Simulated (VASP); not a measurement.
**Zr5Ti3: single point with PBE**

System: Zr5Ti3.

```
CELL_PARAMETERS angstrom
8.08835 -0.07174 0.28603
-0.07174 7.89393 -0.00683
0.28603 -0.00683 8.11979
ATOMIC_POSITIONS crystal
Zr 0.71222 0.06809 0.39487
Zr 0.02282 0.49628 0.85988
Zr 0.88741 0.84185 0.82665
Zr 0.22260 0.15554 0.81377
Zr 0.12595 0.06073 0.28574
Zr 0.61388 0.72220 0.56436
Zr 0.49600 0.12186 0.11176
Zr 0.96528 0.43450 0.19016
Zr 0.98323 0.17118 0.55182
Zr 0.05579 0.79237 0.06229
Zr 0.69068 0.42528 0.01244
Zr 0.30056 0.43622 0.14393
Zr 0.42806 0.53121 0.78159
Zr 0.78113 0.39810 0.65416
Zr 0.41582 0.08880 0.42424
Ti 0.38323 0.79594 0.94987
Ti 0.20749 0.84997 0.57981
Ti 0.95757 0.73747 0.45386
Ti 0.86466 0.13023 0.02450
Ti 0.16584 0.47362 0.51460
Ti 0.38180 0.72288 0.30495
Ti 0.69622 0.80524 0.08631
Ti 0.50685 0.44288 0.35660
Ti 0.59565 0.12242 0.81885
```

* Program: VASP 6.6.1
* Task: single point
* Functional: PBE
* Potentials or basis: VASP PAW PBE potentials, release 64 (Zr_sv, Ti_sv)
* Cutoff: 520 eV
* k mesh: 1 × 1 × 1, shifted
* Occupations: fermi-dirac, width 0.2568 eV
* Spin: no spin polarisation

```yaml
Pressure: 4.8 GPa
Largest_force: 4.434 eV/Å
```

Forces in eV/Å, atoms in the order of the input:
```
Zr   2.604 -0.294 -0.948
Zr   2.012 -0.222 -1.381
Zr  -1.074  0.490 -4.274
Zr   0.119  0.183  0.793
Zr  -0.144 -0.482 -2.277
Zr   0.031  1.608 -0.029
Zr  -0.797 -1.085 -0.929
Zr  -1.234 -0.497  3.397
Zr   0.427 -1.265  2.090
Zr   1.321  0.209  1.783
Zr  -1.318  1.911  0.205
Zr  -0.603 -0.316 -1.329
Zr  -0.926 -2.404 -0.755
Zr  -1.393  1.097 -1.407
Zr  -1.847  0.439  3.488
Ti   0.539  1.498 -0.026
Ti   0.514 -0.407  1.771
Ti  -0.410 -0.007 -0.548
Ti   0.864 -0.078 -0.323
Ti   0.899  0.253 -0.370
Ti  -1.006  1.976 -0.481
Ti  -0.984 -0.494  1.955
Ti   2.102 -1.188  1.563
Ti   0.304 -0.924 -1.967
```

Stress tensor (GPa, compression positive):
```
7.68 0.22 0.57
0.22 1.63 2.54
0.57 2.54 5.06
```

Levels at points of the mesh, in eV from the Fermi level:
| k point | band 142 | band 143 | band 144 | band 145 | band 146 | band 147 | band 148 | band 149 |
| --- | --- | --- | --- | --- | --- | --- | --- | --- |
| (0.25, 0.25, 0.25) | -0.11 | -0.06 | -0.04 | -0.01 | 0.07 | 0.12 | 0.18 | 0.24 |

Wall time 4 min on 1 thread of Intel(R) Xeon(R) 6975P-C (Granite Rapids) (shared host), peak memory 0.54 GiB.

Caveat: the k points lie up to 0.80 Å⁻¹ apart; the atoms stand as in a frame of molecular dynamics.

A closer look at the VASP input:

The output of the VASP run above holds a warning:

```
Your highest band is occupied at some k-points! Unless you are
performing a calculation for an insulator or semiconductor, without
unoccupied bands, you have included TOO FEW BANDS!! Please increase
the parameter NBANDS in file INCAR to ensure that the highest band
is unoccupied at all k-points. It is always recommended to include
a few unoccupied bands to accelerate the convergence of
molecular-dynamics runs (even for insulators or semiconductors),
since the presence of unoccupied bands improves wavefunction
prediction and helps to suppress 'band-crossings'.
```

With 162 bands the highest one wasn't always empty. A run without an empty band can't tell whether further states should be occupied, and if they should, its results are off.

The run was repeated with this line in the INCAR, all else as before:

```
NBANDS = 227
```

The warning no longer appears.

|  | first run | second run |
| --- | --- | --- |
| energy per atom, σ → 0 (eV) | -7.6991 | -7.6958 |
| pressure (GPa) | 4.79 | 4.86 |
| largest force on an atom (eV/Å) | 4.434 | 4.439 |

With the change the energy per atom rises by 0.0033 eV. As far as this setting goes, the second run's values are the better ones. The other settings and the input cell are as before, and weren't tested.

Both runs used VASP 6.6.1, the later one in a build with local bug fixes that don't change this comparison. The second took 7.2 min on one core of an Intel Xeon Platinum 8375C, on a shared host.

Command line:

```sh
cat potpaw_PBE.64/Zr_sv/POTCAR potpaw_PBE.64/Ti_sv/POTCAR > POTCAR
mpirun -np 1 vasp_std > vasp.out
```
